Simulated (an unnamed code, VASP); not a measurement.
# Cross-check of SnO2 between VASP and the unnamed code, part 2 of 2

One calculation is typed for both programs; each brings its own data sets. How far apart do they land? The cell is taken from a series of runs on this material, whose earlier steps may have relaxed, scaled, displaced or heated it; both programs get it as it stands.

VASP 6.6.1 and the unnamed code.

So far: Set-up; VASP: G0W0 gap, LDA.

**3. The unnamed code: G0W0 gap, LDA**

Level of this step: the unnamed code beside VASP: G0W0 on Kohn-Sham DFT, plane waves, LDA (unnamed code).

The unnamed code runs on its PAW soft_1 files.

The same cell, functional (in two slightly different forms) and mesh now go to the unnamed code, which takes its cutoff from its data sets.

input.yaml reads:

```yaml
crystal:
  lattice:
    - [-3.248897, 3.41447, 3.414021]
    - [3.248897, -3.41447, 3.414021]
    - [3.248897, 3.41447, -3.414021]
  atoms:
    - { symbol: Sn, position: [0.9999982115, 0.2499982115, 0.75] }
    - { symbol: Sn, position: [1.7885e-06, 0.7500017885, 0.25] }
    - { symbol: Sn, position: [0.5, 0.5, 0.5] }
    - { symbol: Sn, position: [0.5, 0.0, 0.0] }
    - { symbol: O, position: [0.1923626509, 0.1923614619, 0.499998811] }
    - { symbol: O, position: [0.6923543882, 0.749994678, 0.9423597102] }
    - { symbol: O, position: [0.1923626509, 0.6923638399, 1.000001189] }
    - { symbol: O, position: [0.3076349679, 0.749994678, 0.5576402898] }
    - { symbol: O, position: [0.6923650321, 0.250005322, 0.4423597102] }
    - { symbol: O, position: [0.3076456118, 0.250005322, 0.0576402898] }
    - { symbol: O, position: [0.8076373491, 0.3076361601, -1.189e-06] }
    - { symbol: O, position: [0.8076373491, 0.8076385381, 0.500001189] }
kpoints:
  mp_grid: { grid: [4, 4, 4] }
hamiltonian:
  xc: lda
  pseudopotentials: { kind: paw, paw: { folder: soft_1 }, xc_functional: pbe }
scf:
  occupations: { method: fixed }
gw:
  n_empty_bands: 569
  ecut_chi: 140
  qp_bands: [v4, c4]
  qp_kpoints: band_edges
  screening: { model: contour_deformation }
```

Run with:

```
> dft run input.yaml --threads 2 --pin off --max-ram 92160MiB --backend cuda --events-out ev --progress --plain --runs-dir out --devices 1 --max-vram 13GiB
```

Numbers of over 12 decimals in the logs are rounded to 6 here.

Output:

```text
Warning: the atoms were moved onto the symmetric positions of the space group found under crystal.symmetry.tolerance 1.0e-5 (fractional; no operation is sought that the atoms, as they stand in a round, miss by more than twice it, and no atom is moved by as much as it), and the run uses the moved positions. Before a round's move an operation carried an atom to 7.27e-5 Å from where it should land, the largest such dist [...]
GPUs: using 1 of 1 available (devices: 1).
Engine: dft, x86_64-unknown-linux-gnu
Pseudopotentials: kind: paw
Pseudopotential: Sn, paw, valence charge 14, recommended cutoff 420 eV (normal), soft_1/Sn.paw
Pseudopotential: O, paw, valence charge 6, recommended cutoff 420 eV (normal), soft_1/O.paw
Functional definition: SPW92
  exchange = slater_x
  correlation = pw_c
device memory: the entry about to start is reckoned to put 2.3 GiB on a device that reports 44.4 GiB free (of which the cap on the GPU budget leaves the run 13.0 GiB)
GPU FFT provider: cuFFT
GPU libraries: cuBLAS 13.8.2, cuFFT 12.4.0, cuSOLVER 12.3.4
Crystal: 12 atoms, lattice volume = 151.491 Å³
Basis set: ecut = 420 eV, 2975 PW (Γ)
Bands: 64, of which v1, the nominal top of the filled ones, is band 52 counted from 1 (51 counted from 0)
Symmetry: 16 space group operations
Space group: Cmmm (ITA 65), of the structure as read, at distance tolerance 5.3e-5 Å
k-points: 18 of 64
Non-local potential: Sn, projectors of the file, l = 0: 2, l = 1: 2, l = 2: 2, l = 3: 1
Non-local potential: O, projectors of the file, l = 0: 2, l = 1: 2, l = 2: 1
PAW form: soft (Blöchl's): semilocal exchange-correlation on the pseudo side does not see the compensation charge
PAW frozen core: Sn, regenerated for the run's functional, and the local potential with it (the file was generated under x = pbe(κ = 0.804, μ = 0.219515), c = pbe(β = 0.066725))
PAW frozen core: O, regenerated for the run's functional, and the local potential with it (the file was generated under x = pbe(κ = 0.804, μ = 0.219515), c = pbe(β = 0.066725))
PAW one-centre angular grid: Sn, 590 points (default); XC on 64 Gauss nodes
PAW one-centre angular grid: O, 110 points (default); XC on 64 Gauss nodes
Initial density: superposition of atomic densities (chi_scale 0.1, normalization cell, long waves kept (reshape's long-wave potential 0.00 eV rms))
Initial wavefunctions: pseudopotential atomic-orbital guess
GPU buffer pool allocated for 64000 grid points (all kernels)
GPU transforms: local potential and band sums: pruned to the plane-wave sphere, on 40×40×40
Functional: x = slater, c = lda
SCF iter   1: F=—  HF=-27961.913873 eV  |F-HF|=—  |Δ(HF+E_count)|=         —  Δρ=6.34e-2  dr2=4.32e0  ethr=3.10e-3  ⟨swp⟩=4.0  Hψ=4159  notcnv=0  defer=165
preconditioner: auto → Resta (q_TF=auto, 2.563 Å⁻¹)  ε∞=3.5  [insulator: Δε(μ)=0.908 eV  Ē_g=19.387 eV  n_scr=42 (ndim 8)  ℏωp=30.8 eV  f_vac=0.000  ε∞_Penn≈3.5]
SCF iter   2: F=—  HF=-27960.956651 eV  |F-HF|=—  |Δ(HF+E_count)|=   9.57e-1  Δρ=3.26e-2  dr2=8.25e-1  ethr=3.10e-3  ⟨swp⟩=3.0  Hψ=2326  notcnv=0  defer=163
SCF iter   3: F=—  HF=-27960.758205 eV  |F-HF|=—  |Δ(HF+E_count)|=   1.98e-1  Δρ=9.50e-3  dr2=1.36e-1  ethr=7.93e-4  ⟨swp⟩=3.0  Hψ=2004  notcnv=0  defer=165
SCF iter   4: F=—  HF=-27960.725593 eV  |F-HF|=—  |Δ(HF+E_count)|=   3.26e-2  Δρ=1.89e-3  dr2=3.56e-3  ethr=1.31e-4  ⟨swp⟩=2.0  Hψ=1502  notcnv=0  defer=174
SCF iter   5: F=—  HF=-27960.726410 eV  |F-HF|=—  |Δ(HF+E_count)|=   8.17e-4  Δρ=5.60e-4  dr2=3.33e-4  ethr=3.42e-6  ⟨swp⟩=2.6  Hψ=1554  notcnv=0  defer=174
SCF iter   6: F=—  HF=-27960.726480 eV  |F-HF|=—  |Δ(HF+E_count)|=   7.02e-5  Δρ=7.20e-5  dr2=5.91e-6  ethr=3.20e-7  ⟨swp⟩=2.7  Hψ=1634  notcnv=0  defer=146
SCF iter   7: F=—  HF=-27960.726481 eV  |F-HF|=—  |Δ(HF+E_count)|=   6.85e-7  Δρ=3.95e-5  dr2=1.99e-6  ethr=5.69e-9  ⟨swp⟩=2.0  Hψ=1675  notcnv=0  defer=120
[...]
0    56     13.7179   -12.5490    -4.8607   -18.6179  0.7756    15.0120    14.9261  root ?
     1    49      7.5200   -26.3783     5.4038   -20.3266  0.7190     6.8560     6.8722  root
     1    50      7.6114   -26.3266     5.2996   -20.4019  0.7210     6.9718     6.9864  root
     1    51      7.6183   -26.3020     4.9351   -20.8342  0.7251     7.0759     7.0856  root
     1    52      8.1488   -26.7206     5.2624   -20.8635  0.7252     7.5418     7.5541  root
     1    53     10.3626   -16.0884    -3.0648   -20.0879  0.7858    11.3273    11.2972  root
     1    54     12.7485   -14.1859    -4.3988   -19.8077  0.7802    14.0527    13.9715  root ?
     1    55     12.9706   -13.8961    -4.5179   -19.6517  0.7800    14.2950    14.2084  root ?
     1    56     13.8010   -13.4250    -4.8335   -19.4998  0.7669    15.1354    15.0423  root ?
     2    49      7.5405   -26.3634     5.2027   -20.5593  0.7216     6.9259     6.9392  root
     2    50      7.5405   -26.3634     5.2027   -20.5593  0.7216     6.9259     6.9392  root
     2    51      7.8574   -26.5029     5.2106   -20.6940  0.7239     7.2462     7.2590  root
     2    52      7.8574   -26.5029     5.2106   -20.6940  0.7239     7.2462     7.2590  root
     2    53     12.1809   -15.3046    -4.0305   -20.4960  0.7751    13.4082    13.3418  root ?
     2    54     12.1809   -15.3046    -4.0305   -20.4960  0.7751    13.4082    13.3418  root ?
     2    55     13.7191   -14.5349    -4.8187   -20.6556  0.7608    15.1262    15.0211  root ?
     2    56     13.7191   -14.5349    -4.8187   -20.6556  0.7608    15.1262    15.0211  root ?
     3    49      7.5187   -26.3782     5.4043   -20.3258  0.7190     6.8545     6.8707  root
     3    50      7.6119   -26.3270     5.2998   -20.4021  0.7210     6.9722     6.9868  root
     3    51      7.6175   -26.3019     4.9346   -20.8347  0.7251     7.0751     7.0849  root
     3    52      8.1489   -26.7206     5.2623   -20.8636  0.7252     7.5419     7.5542  root
     3    53     10.3626   -16.0886    -3.0648   -20.0880  0.7858    11.3274    11.2973  root
     3    54     12.7476   -14.1858    -4.3987   -19.8075  0.7802    14.0518    13.9706  root ?
     3    55     12.9717   -13.8964    -4.5180   -19.6522  0.7800    14.2961    14.2095  root ?
     3    56     13.8012   -13.4247    -4.8334   -19.4994  0.7669    15.1355    15.0424  root ?
     4    49      7.4756   -26.2002     5.0723   -20.5484  0.7225     6.8839     6.8961  root
     4    50      7.6437   -26.3587     5.1987   -20.5548  0.7226     7.0250     7.0385  root
     4    51      7.6443   -26.3588     5.1993   -20.5541  0.7226     7.0255     7.0390  root
     4    52      7.8597   -26.4107     5.2684   -20.5275  0.7232     7.2311     7.2449  root
     4    53     11.9192   -15.6221    -3.8591   -20.6151  0.7750    13.1150    13.0532  root
     4    54     12.8939   -14.8378    -4.4147   -20.4851  0.7706    14.2109    14.1264  root ?
     4    55     12.8949   -14.8377    -4.4149   -20.4851  0.7706    14.2119    14.1275  root ?
     4    56     14.1396   -14.6346    -5.0033   -20.9796  0.7521    15.5927    15.4813  root ?
     6    49      7.4385   -26.1005     5.4062   -20.0405  0.7181     6.7678     6.7847  root
     6    50      7.4395   -26.1003     5.4066   -20.0398  0.7181     6.7688     6.7857  root
     6    51      7.6352   -26.2252     4.9241   -20.7743  0.7251     7.0987     7.1083  root
     6    52      8.0748   -26.4730     5.2173   -20.6573  0.7253     7.4637     7.4764  root
     6    53     10.2230   -16.2602    -2.8785   -20.0268  0.7855    11.1377    11.1111  root
     6    54     13.0963   -13.8402    -4.5392   -19.6204  0.7797    14.4252    14.3374  root ?
     6    55     13.0974   -13.8402    -4.5393   -19.6205  0.7797    14.4262    14.3385  root ?
     6    56     13.2788   -13.4489    -4.5539   -19.1733  0.7735    14.5268    14.4493  root ?
[...]
7    53     12.1806   -15.3043    -4.0306   -20.4958  0.7751    13.4080    13.3415  root ?
     7    54     12.1806   -15.3043    -4.0306   -20.4958  0.7751    13.4080    13.3415  root ?
     7    55     13.7199   -14.5360    -4.8188   -20.6569  0.7608    15.1271    15.0219  root ?
     7    56     13.7199   -14.5360    -4.8188   -20.6569  0.7608    15.1271    15.0219  root ?
[...]
9    55     13.9772   -15.0846    -4.8771   -21.3193  0.7553    15.4494    15.3348  root ?
     9    56     13.9782   -15.0845    -4.8772   -21.3193  0.7553    15.4504    15.3358  root ?
[...]
10    53     13.1164   -15.1790    -4.4401   -20.8567  0.7667    14.4484    14.3540  root ?
[...]
14    56     13.7511   -14.2131    -4.8026   -20.3262  0.7674    15.1696    15.0615  root ?
[...]
16    50      7.5367   -26.3982     5.4469   -20.2919  0.7186     6.8601     6.8772  root
    16    51      7.5380   -26.3981     5.4468   -20.2919  0.7185     6.8616     6.8787  root
    16    52      7.8880   -26.3269     5.3456   -20.3470  0.7224     7.2388     7.2537  root
    16    53     11.4672   -16.0752    -3.5697   -20.7375  0.7760    12.6111    12.5597  root
    16    54     12.7165   -14.6691    -4.3906   -20.2902  0.7754    14.0312    13.9470  root ?
    16    55     12.7176   -14.6693    -4.3908   -20.2906  0.7754    14.0323    13.9481  root ?
    16    56     14.4146   -14.1967    -5.1502   -20.7168  0.7525    15.8977    15.7845  root ?
    17    49      7.1550   -26.0234     5.4410   -19.9043  0.7151     6.4573     6.4769  root
    17    50      7.1568   -26.0236     5.4408   -19.9047  0.7151     6.4591     6.4787  root
    17    51      7.4999   -26.3771     5.4340   -20.2780  0.7183     6.8173     6.8349  root
    17    52      7.5013   -26.3769     5.4340   -20.2780  0.7183     6.8189     6.8364  root
    17    53     12.3809   -14.9628    -4.2335   -20.3660  0.7749    13.6248    13.5506  root ?
    17    54     12.3820   -14.9624    -4.2339   -20.3660  0.7749    13.6260    13.5517  root ?
    17    55     13.7206   -14.9406    -4.8087   -21.1106  0.7612    15.1886    15.0818  root ?
    17    56     13.7212   -14.9403    -4.8087   -21.1103  0.7612    15.1893    15.0825  root ?
```

It took 1.9 min on 1 × NVIDIA H100 80GB HBM3 (shared by up to 6 runs) with 2 threads of AMD EPYC 7R13 (Zen 3), shared host; peak memory 3.1 GiB.

**4. Differences**

Known differences besides the potentials themselves: the two LDA forms differ slightly; fixed occupations in the unnamed code, narrow Gaussian smearing in VASP; the cutoff is 420 eV in the unnamed code and 440 eV in VASP; VASP's log shows a relativistic correction to its local exchange, the unnamed code's none; the unnamed code integrates over frequency by contour deformation, VASP on a grid of NOMEGA points. Total energies have different zeros and are not compared.

Both answers:

```tsv
quantity	unnamed code	VASP	difference
G0W0 gap on the mesh (eV)	1.93	1.91	+0.02
Kohn-Sham gap under it (eV)	0.51	0.53	-0.02
```

**5. What came out**

| Item | Value |
| --- | --- |
| difference in G0W0 gap on the mesh (G0W0 gap, LDA) | 0.023 eV |

**Reading.** The difference in G0W0 gap on the mesh is 0.023 eV (G0W0 gap, LDA). How closely two codes agree says nothing of how well the functional describes the real material.

[Lines on the potential files, build, host, timing and source positions are cut from VASP's logs without a mark.]

[Logs are printed without paths, hosts, clocks, repeated set-up lines and the standing remarks that a program may print on its own settings, such as how far it seeks lower states.]

[Hosts, paths, dates, database ids (printed as entryN), source tags and the programs' standing remarks are cut or masked in the printed files.]
